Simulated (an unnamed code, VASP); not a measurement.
**Cross-check of Cs2AgBiBr6 between VASP and the unnamed code**

One calculation is typed for both programs; each brings its own data sets. How far apart do they land? Valence electrons are named where the data sets of a main pair hold unlike numbers.

Calculated with the unnamed code; plane waves, with VASP 6.6.1 beside it; PBE.

## (1) The starting structure

The structure is cubic, space group Fm-3m (No. 225). Conventional cell: a = 11.461 Å, b = 11.461 Å, c = 11.461 Å, α = 90.00°, β = 90.00°, γ = 90.00°. Bi has 6 Br at 2.88 Å nearest. Nearest to Cs lie 12 Br at 4.05 Å. Nearest to Ag lie 6 Br at 2.85 Å. Nearest to Br lie 1 Ag at 2.85 Å and 1 Bi at 2.88 Å and 4 Cs at 4.05 Å. Farther neighbours and most contacts between anions are not listed.

## (2) the unnamed code: single point, PBE

The unnamed code runs on its default PAW (the set named soft_2) files.

With cell and atoms fixed, the geometry can't cause a difference; cores, projectors, grids and the points listed under the comparison can.

File input.yaml:

```yaml
crystal:
  lattice:
    - [11.4613996634, 0.0, 0.0]
    - [0.0, 11.4613996634, 0.0]
    - [0.0, 0.0, 11.4613996634]
  atoms:
    - { symbol: Bi, position: [0.0, 0.0, 0.0] }
    - { symbol: Bi, position: [0.5, 0.5, 0.0] }
    - { symbol: Bi, position: [0.5, 0.0, 0.5] }
    - { symbol: Bi, position: [0.0, 0.5, 0.5] }
    - { symbol: Cs, position: [0.75, 0.75, 0.75] }
    - { symbol: Cs, position: [0.25, 0.25, 0.75] }
    - { symbol: Cs, position: [0.25, 0.75, 0.25] }
    - { symbol: Cs, position: [0.75, 0.25, 0.25] }
    - { symbol: Cs, position: [0.25, 0.25, 0.25] }
    - { symbol: Cs, position: [0.75, 0.75, 0.25] }
    - { symbol: Cs, position: [0.75, 0.25, 0.75] }
    - { symbol: Cs, position: [0.25, 0.75, 0.75] }
    - { symbol: Ag, position: [0.5, 0.5, 0.5] }
    - { symbol: Ag, position: [0.0, 0.0, 0.5] }
    - { symbol: Ag, position: [0.0, 0.5, 0.0] }
    - { symbol: Ag, position: [0.5, 0.0, 0.0] }
    - { symbol: Br, position: [0.5, 0.5, 0.7483510898] }
    - { symbol: Br, position: [0.0, 0.0, 0.7483510898] }
    - { symbol: Br, position: [0.0, 0.5, 0.2483510898] }
    - { symbol: Br, position: [0.5, 0.0, 0.2483510898] }
    - { symbol: Br, position: [0.5, 0.5, 0.2516489102] }
    - { symbol: Br, position: [0.0, 0.0, 0.2516489102] }
    - { symbol: Br, position: [0.0, 0.5, 0.7516489102] }
    - { symbol: Br, position: [0.5, 0.0, 0.7516489102] }
    - { symbol: Br, position: [0.2516489102, 0.5, 0.5] }
    - { symbol: Br, position: [0.7516489102, 0.0, 0.5] }
    - { symbol: Br, position: [0.7516489102, 0.5, 0.0] }
    - { symbol: Br, position: [0.2516489102, 0.0, 0.0] }
    - { symbol: Br, position: [0.5, 0.7483510898, 0.5] }
    - { symbol: Br, position: [0.0, 0.2483510898, 0.5] }
    - { symbol: Br, position: [0.0, 0.7483510898, 0.0] }
    - { symbol: Br, position: [0.5, 0.2483510898, 0.0] }
    - { symbol: Br, position: [0.7483510898, 0.5, 0.5] }
    - { symbol: Br, position: [0.2483510898, 0.0, 0.5] }
    - { symbol: Br, position: [0.2483510898, 0.5, 0.0] }
    - { symbol: Br, position: [0.7483510898, 0.0, 0.0] }
    - { symbol: Br, position: [0.5, 0.2516489102, 0.5] }
    - { symbol: Br, position: [0.0, 0.7516489102, 0.5] }
    - { symbol: Br, position: [0.0, 0.2516489102, 0.0] }
    - { symbol: Br, position: [0.5, 0.7516489102, 0.0] }
hamiltonian:
  xc: pbe
  pseudopotentials: { kind: paw }
kpoints:
  mp_grid: { grid: [1, 1, 1] }
scf:
  occupations: { method: gaussian, width: 0.05 }
  n_extra_bands: 14
output:
  forces: true
  stress: true
  eigenvalues: true
```

On the command line:

```bash
$ dft run input.yaml --threads 8 --pin off --max-ram 18432MiB --backend cpu --events-out ev --progress --plain --runs-dir out
```

Numbers of over 12 decimals in the logs are rounded to 6 here.

The program printed:

```text
scf.n_extra_bands = 14 over 188 filled bands (N_el = 376.0): the run solves 202 bands
Engine: dft, aarch64-unknown-linux-gnu
Pseudopotentials: kind: paw
Pseudopotential: Bi, paw, valence charge 15, recommended cutoff 420 eV (normal), Bi.paw
Pseudopotential: Cs, paw, valence charge 9, recommended cutoff 420 eV (normal), Cs.paw
Pseudopotential: Ag, paw, valence charge 19, recommended cutoff 420 eV (normal), Ag.paw
Pseudopotential: Br, paw, valence charge 7, recommended cutoff 420 eV (normal), Br.paw
Functional definition: PBE
  parameter kappa = 0.804
  parameter beta = 0.066725
  exchange = pbe_x(kappa = kappa, mu = beta*pi^2/3)
  correlation = pbe_c(beta = beta)
Crystal: 40 atoms, lattice volume = 1505.612 Å³
Basis set: ecut = 420 eV, 29423 PW (Γ), exchange–correlation on 160×160×160 points (8 copies of the dense FFT grid, shifted against one another)
Bands: 202, of which v1, the nominal top of the filled ones, is band 188 counted from 1 (187 counted from 0)
Symmetry: 192 space group operations
Space group: Fm-3m (ITA 225), of the structure as read, at distance tolerance 1.1e-4 Å
k-points: 1
Non-local potential: Bi, projectors of the file, l = 0: 2, l = 1: 2, l = 2: 2, l = 3: 2
Non-local potential: Cs, projectors of the file, l = 0: 3, l = 1: 2, l = 2: 2, l = 3: 2
Non-local potential: Ag, projectors of the file, l = 0: 3, l = 1: 2, l = 2: 2, l = 3: 1
Non-local potential: Br, projectors of the file, l = 0: 2, l = 1: 2, l = 2: 2
PAW form: soft (Blöchl's): semilocal exchange-correlation on the pseudo side does not see the compensation charge
PAW one-centre angular grid: Bi, 590 points (default); XC on 64 Gauss nodes
PAW one-centre angular grid: Cs, 194 points (default); XC on 64 Gauss nodes
PAW one-centre angular grid: Ag, 590 points (default); XC on 64 Gauss nodes
PAW one-centre angular grid: Br, 110 points (default); XC on 64 Gauss nodes
Initial density: superposition of atomic densities (neutral atoms: chi_scale 0, normalization atom), corrected by the library's trained network
Initial wavefunctions: pseudopotential atomic-orbital guess
Functional: x = pbe(κ = 0.804, μ = 0.219515), c = pbe(β = 0.066725)
SCF iter   1: F=—  HF=-192154.572633 eV  |F-HF|=—  |Δ(HF+E_count)|=         —  Δρ=3.49e-3  dr2=3.14e-1  ethr=1.77e-3  ⟨swp⟩=8.0  Hψ=911  notcnv=0
preconditioner: auto → Resta (q_TF=auto, 2.165 Å⁻¹)  ε∞=5.0  [insulator: Δε(μ)=2.300 eV  Ē_g=8.133 eV  σ=0.050 eV  W_gap=1.00  n_scr=250 (ndim 8)  ℏωp=16.2 eV  f_vac=0.042  D(μ)=0.00/eV (n_scr^D=0)  ε∞_Penn≈5.0]
SCF iter   2: F=—  HF=-192154.506302 eV  |F-HF|=—  |Δ(HF+E_count)|=   6.63e-2  Δρ=1.31e-3  dr2=2.56e-2  ethr=8.36e-5  ⟨swp⟩=3.0  Hψ=446  notcnv=0  defer=4
SCF iter   3: F=—  HF=-192154.500876 eV  |F-HF|=—  |Δ(HF+E_count)|=   5.43e-3  Δρ=5.52e-4  dr2=4.11e-3  ethr=6.81e-6  ⟨swp⟩=2.0  Hψ=280  notcnv=0  defer=4
SCF iter   4: F=—  HF=-192154.500374 eV  |F-HF|=—  |Δ(HF+E_count)|=   5.02e-4  Δρ=1.41e-4  dr2=1.91e-4  ethr=1.09e-6  ⟨swp⟩=2.0  Hψ=317  notcnv=0  defer=4
SCF iter   5: F=—  HF=-192154.500749 eV  |F-HF|=—  |Δ(HF+E_count)|=   3.75e-4  Δρ=2.56e-5  dr2=1.06e-5  ethr=5.08e-8  ⟨swp⟩=2.0  Hψ=385  notcnv=0  defer=4
SCF iter   6: F=—  HF=-192154.500436 eV  |F-HF|=—  |Δ(HF+E_count)|=   3.13e-4  Δρ=5.29e-6  dr2=9.22e-7  ethr=2.82e-9  ⟨swp⟩=2.0  Hψ=317  notcnv=0  defer=4
SCF iter   7: F=-192154.500437 eV  HF=-192154.500437 eV  |F-HF|=3.21e-8  |Δ(HF+E_count)|=   6.63e-7  Δρ=1.94e-6  dr2=9.78e-8  ethr=2.66e-11  ⟨swp⟩=14.0  Hψ=1421  notcnv=0
SCF 1 converged in 7 iterations: F = -192154.500437 eV  dr2 = 9.78e-8
  greatest PAW one-centre occupation: 1.000 electrons in one spin orbital (limit 2), on the Ag atom at site 15 (counted from 0), in its partial waves of l = 0
SCF converged after 7 iterations
Free energy (F): -192154.500437 eV
Harris-Foulkes:  -192154.500437 eV  (|F-HF|=3.21e-8)
Internal energy: -192154.500437 eV  (E = F + TS)
E sigma→0 (E₀):  -192154.500437 eV
Fermi energy:    4.853634 eV
--- Per-component energies (eV) ---
  E_band       = -3370.350992
  E_kinetic    = 7655.271140
  E_local      = -33984.865764  (includes V_loc(G=0)·N_el)
  E_nonlocal   = 4515.961622
  E_hartree    = 13354.588637
  E_xc         = -9083.995849
  E_vxc        = -5007.102584  (∫ρ·V_xc dr)
  E_paw        = -152727.735157  (= ΣΔE_a)
  E_vpaw       = -3258.788054  (= ΣTr[D̂ρ^β])
  E_aug_tail   = -0.000505  (compensation charges beyond the density's cutoff)
  E_ewald      = -21883.724561
  E_smearing   = -0.000000  (= −TS)
  E_closure    = -0.000000  (closes the sum)
  Σ components = -192154.500437   (vs F -192154.500437, Δ=0.00e0)
--- Forces (eV/Å), atoms counted from 1 ---
  atom   1  Bi     0.00000000     0.00000000    -0.00000000
  atom   2  Bi     0.00000000     0.00000000    -0.00000000
  atom   3  Bi     0.00000000     0.00000000    -0.00000000
  atom   4  Bi     0.00000000     0.00000000    -0.00000000
  atom   5  Cs    -0.00000000     0.00000000    -0.00000000
  atom   6  Cs    -0.00000000     0.00000000    -0.00000000
  atom   7  Cs    -0.00000000     0.00000000    -0.00000000
  atom   8  Cs    -0.00000000    -0.00000000     0.00000000
  atom   9  Cs    -0.00000000     0.00000000     0.00000000
  atom  10  Cs    -0.00000000     0.00000000     0.00000000
  atom  11  Cs    -0.00000000     0.00000000    -0.00000000
  atom  12  Cs    -0.00000000     0.00000000     0.00000000
  atom  13  Ag     0.00000000     0.00000000    -0.00000000
  atom  14  Ag     0.00000000     0.00000000    -0.00000000
  atom  15  Ag     0.00000000    -0.00000000     0.00000000
  atom  16  Ag     0.00000000     0.00000000     0.00000000
  atom  17  Br    -0.00000000    -0.00000000     0.38156843
  atom  18  Br     0.00000000     0.00000000     0.38156843
  atom  19  Br     0.00000000     0.00000000     0.38156843
  atom  20  Br     0.00000000    -0.00000000     0.38156843
  atom  21  Br    -0.00000000    -0.00000000    -0.38156843
  atom  22  Br     0.00000000    -0.00000000    -0.38156843
  atom  23  Br     0.00000000     0.00000000    -0.38156843
  atom  24  Br     0.00000000    -0.00000000    -0.38156843
[...]
atom  33  Br     0.38156843     0.00000000    -0.00000000
  atom  34  Br     0.38156843     0.00000000     0.00000000
  atom  35  Br     0.38156843    -0.00000000     0.00000000
  atom  36  Br     0.38156843     0.00000000     0.00000000
  atom  37  Br     0.00000000    -0.38156843    -0.00000000
  atom  38  Br     0.00000000    -0.38156843    -0.00000000
  atom  39  Br     0.00000000    -0.38156843     0.00000000
  atom  40  Br     0.00000000    -0.38156843    -0.00000000
  max |Σ_I F_I| component: 1.44e-15 eV/Å
--- Stress (GPa, compression-positive) ---
        0.762351       0.000000      -0.000000
       -0.000000       0.762351      -0.000000
       -0.000000      -0.000000       0.762351
  P = ⅓ Tr σ = 0.7624 GPa (7.624 kbar)
--- Band table (eV) ---
  k-point 0: bands = [... 184 lower, 3.2683, 3.7775, 3.7775, 3.7775, 5.9297, 5.9297, 5.9297, 6.3540, ... 10 higher]
```

The job ended after 4 s (8 threads of Arm Neoverse V2, shared host; peak memory 1.5 GiB).

In the SCF lines HF is the Harris–Foulkes energy and dr2 the Hartree energy of the density residual, in eV; the loop may stop once dr2 is under the threshold and the program's other checks hold. Hψ counts applications of the Hamiltonian.

The run ends at a pressure of 0.76 GPa, with forces up to 0.38 eV/Å.

## (3) VASP: single point, PBE

The same cell, functional, mesh and smearing now go to VASP, with its own data sets.

Lines of VASP's logs that name or quote its potential files are left out.

File INCAR:

```
SYSTEM = Cs2AgBiBr6
PREC = Normal
ENCUT = 300
EDIFF = 1E-05
NELM = 120
ISMEAR = 0
SIGMA = 0.05
LREAL = Auto
ALGO = Fast
GGA = PE
LORBIT = 11
LWAVE = .FALSE.
LCHARG = .FALSE.
NCORE = 4
```

File POSCAR:

```
Cs2AgBiBr6
1.0
   11.4613996634      0.0000000000      0.0000000000
    0.0000000000     11.4613996634      0.0000000000
    0.0000000000      0.0000000000     11.4613996634
Bi Cs Ag Br
4 8 4 24
Direct
    0.0000000000      0.0000000000      0.0000000000
    0.5000000000      0.5000000000      0.0000000000
    0.5000000000      0.0000000000      0.5000000000
    0.0000000000      0.5000000000      0.5000000000
    0.7500000000      0.7500000000      0.7500000000
    0.2500000000      0.2500000000      0.7500000000
    0.2500000000      0.7500000000      0.2500000000
    0.7500000000      0.2500000000      0.2500000000
    0.2500000000      0.2500000000      0.2500000000
    0.7500000000      0.7500000000      0.2500000000
    0.7500000000      0.2500000000      0.7500000000
    0.2500000000      0.7500000000      0.7500000000
    0.5000000000      0.5000000000      0.5000000000
    0.0000000000      0.0000000000      0.5000000000
    0.0000000000      0.5000000000      0.0000000000
    0.5000000000      0.0000000000      0.0000000000
    0.5000000000      0.5000000000      0.7483510898
    0.0000000000      0.0000000000      0.7483510898
    0.0000000000      0.5000000000      0.2483510898
    0.5000000000      0.0000000000      0.2483510898
    0.5000000000      0.5000000000      0.2516489102
    0.0000000000      0.0000000000      0.2516489102
    0.0000000000      0.5000000000      0.7516489102
    0.5000000000      0.0000000000      0.7516489102
    0.2516489102      0.5000000000      0.5000000000
    0.7516489102      0.0000000000      0.5000000000
    0.7516489102      0.5000000000      0.0000000000
    0.2516489102      0.0000000000      0.0000000000
    0.5000000000      0.7483510898      0.5000000000
    0.0000000000      0.2483510898      0.5000000000
    0.0000000000      0.7483510898      0.0000000000
    0.5000000000      0.2483510898      0.0000000000
    0.7483510898      0.5000000000      0.5000000000
    0.2483510898      0.0000000000      0.5000000000
    0.2483510898      0.5000000000      0.0000000000
    0.7483510898      0.0000000000      0.0000000000
    0.5000000000      0.2516489102      0.5000000000
    0.0000000000      0.7516489102      0.5000000000
    0.0000000000      0.2516489102      0.0000000000
    0.5000000000      0.7516489102      0.0000000000
```

File KPOINTS:

```
Automatic mesh
0
Gamma
1 1 1
0 0 0
```

PAW data sets: Bi, Cs_sv, Ag and Br (PBE family, release 64).

On the command line:

```bash
$ mpirun -np 4 vasp_gam
```

The program printed:

```text
[banner, memory and clock lines left out]
running    4 mpi-ranks, on    1 nodes
[...]
LDA part: xc-table for (Slater+PW92), standard interpolation
 POSCAR, INCAR and KPOINTS ok, starting setup
[...]
entering main loop
       N       E                     dE             d eps       ncg     rms          rms(c)
DAV:   1     0.249161297269E+04    0.24916E+04   -0.10143E+05   364   0.958E+02
DAV:   2     0.210795127216E+03   -0.22808E+04   -0.22072E+04   552   0.238E+02
DAV:   3    -0.112315089763E+03   -0.32311E+03   -0.32101E+03   416   0.963E+01
DAV:   4    -0.122326133368E+03   -0.10011E+02   -0.99784E+01   424   0.186E+01
[...]
RMM:  12    -0.116272342734E+03    0.29122E-04   -0.14889E-03   431   0.601E-02    0.466E-02
RMM:  13    -0.116272344548E+03   -0.18137E-05   -0.25920E-04   396   0.263E-02    0.242E-02
RMM:  14    -0.116272336573E+03    0.79751E-05   -0.51956E-05   323   0.107E-02
   1 F= -.11627234E+03 E0= -.11627234E+03  d E =-.180223E-13
```

OUTCAR, selected parts (step 3):

```text
  Total        6.6208454      6.6208454      6.6208454     -0.0000000      0.0000000     -0.0000000
  in kB        7.0454877      7.0454877      7.0454877     -0.0000000      0.0000000     -0.0000000
  external PRESSURE =       7.0454877 kB  Pullay stress =       0.0000000 kB

 POSITION                                       TOTAL-FORCE (eV/Angst)
 -----------------------------------------------------------------------------------
      0.00000      0.00000      0.00000         0.000000      0.000000     -0.000000
      5.73070      5.73070      0.00000         0.000000      0.000000     -0.000000
      5.73070      0.00000      5.73070         0.000000      0.000000     -0.000000
      0.00000      5.73070      5.73070         0.000000      0.000000     -0.000000
      8.59605      8.59605      8.59605         0.000000      0.000000     -0.000000
      2.86535      2.86535      8.59605         0.000000      0.000000     -0.000000
      2.86535      8.59605      2.86535         0.000000      0.000000     -0.000000
      8.59605      2.86535      2.86535         0.000000      0.000000     -0.000000
      2.86535      2.86535      2.86535         0.000000      0.000000     -0.000000
      8.59605      8.59605      2.86535         0.000000      0.000000     -0.000000
      8.59605      2.86535      8.59605         0.000000      0.000000     -0.000000
      2.86535      8.59605      8.59605         0.000000      0.000000     -0.000000
      5.73070      5.73070      5.73070         0.000000      0.000000     -0.000000
      0.00000      0.00000      5.73070         0.000000      0.000000     -0.000000
[...]
-----------------------------------------------------------------------------------
    total drift:                                0.000000      0.000000     -0.000000

  FREE ENERGIE OF THE ION-ELECTRON SYSTEM (eV)
  ---------------------------------------------------
  free  energy   TOTEN  =      -116.2723365728 eV

  energy  without entropy=     -116.2723365728  energy(sigma->0) =     -116.27233657

[... 3 further parts left out ...]
[key lines of the parts left out:]
E-fermi :   1.1134
```

The data set Bi keeps the semicore shell frozen, which is cheaper and a little less accurate.

## (4) Comparison

Known differences besides the potentials themselves: the data sets hold 376 valence electrons in the unnamed code (on its default PAW (the set named soft_2) files) and 304 in VASP; the cutoff is 420 eV in the unnamed code and 300 eV in VASP (PREC = Normal, projectors in real space); VASP leaves aspherical gradient terms in its spheres out (LASPH is not set), the unnamed code keeps them. Total energies have different zeros and are not compared.

Both answers:

```
              quantity  unnamed  VASP  difference
        pressure (GPa)    0.76   0.70       +0.06
gap on the k mesh (eV)   2.152  2.140      +0.012
```

Forces on 10 of the 40 atoms, those with the largest forces and the largest differences (eV/Å; atoms numbered as in POSCAR):

```
atom       unnamed x, y, z          VASP x, y, z
Br26  -0.382, 0.000, 0.000  -0.397, 0.000, 0.000
Br27  -0.382, 0.000, 0.000  -0.397, 0.000, 0.000
Br28  -0.382, 0.000, 0.000  -0.397, 0.000, 0.000
Br29   0.000, 0.382, 0.000   0.000, 0.397, 0.000
Br30   0.000, 0.382, 0.000   0.000, 0.397, 0.000
Br31   0.000, 0.382, 0.000   0.000, 0.397, 0.000
Br32   0.000, 0.382, 0.000   0.000, 0.397, 0.000
Br33   0.382, 0.000, 0.000   0.397, 0.000, 0.000
Br36   0.382, 0.000, 0.000   0.397, 0.000, 0.000
Br40  0.000, -0.382, 0.000  0.000, -0.397, 0.000
```

The forces differ by 6.8 meV/Å r.m.s., which is 3.8 % of the r.m.s. force of 0.177 eV/Å (both taken over all components). A gap on the mesh is an upper bound, since the band edges may lie between its points; neither run holds spin-orbit coupling, which can move the band edges of a compound of Bi. The unnamed code's pressure holds a Pulay correction of 0.01 GPa; VASP's holds none.

## (5) Summary of results

```json
{
 "r.m.s. force difference (single point, PBE)": "6.8 meV/Å"
}
```

**Reading.** The r.m.s. force difference is 6.8 meV/Å (single point, PBE), within the 12 meV/Å picked in this series as the mark of a large difference. The data sets hold unlike numbers of valence electrons (376 in the unnamed code and 304 in VASP), so part of the differences may come from the potentials. Such differences can come from data sets, numerical settings and the points named under the comparisons, not from the functional's error against experiment.

[Lines on the potential files, build, host, timing and source positions are cut from VASP's logs without a mark.]

[Logs are printed without paths, hosts, clocks, repeated set-up lines and the standing remarks that a program may print on its own settings, such as how far it seeks lower states.]

[Hosts, paths, dates, database ids (printed as entryN), source tags and the programs' standing remarks are cut or masked in the printed files.]

[VASP runs that did not converge can be left out without a line of their own.]
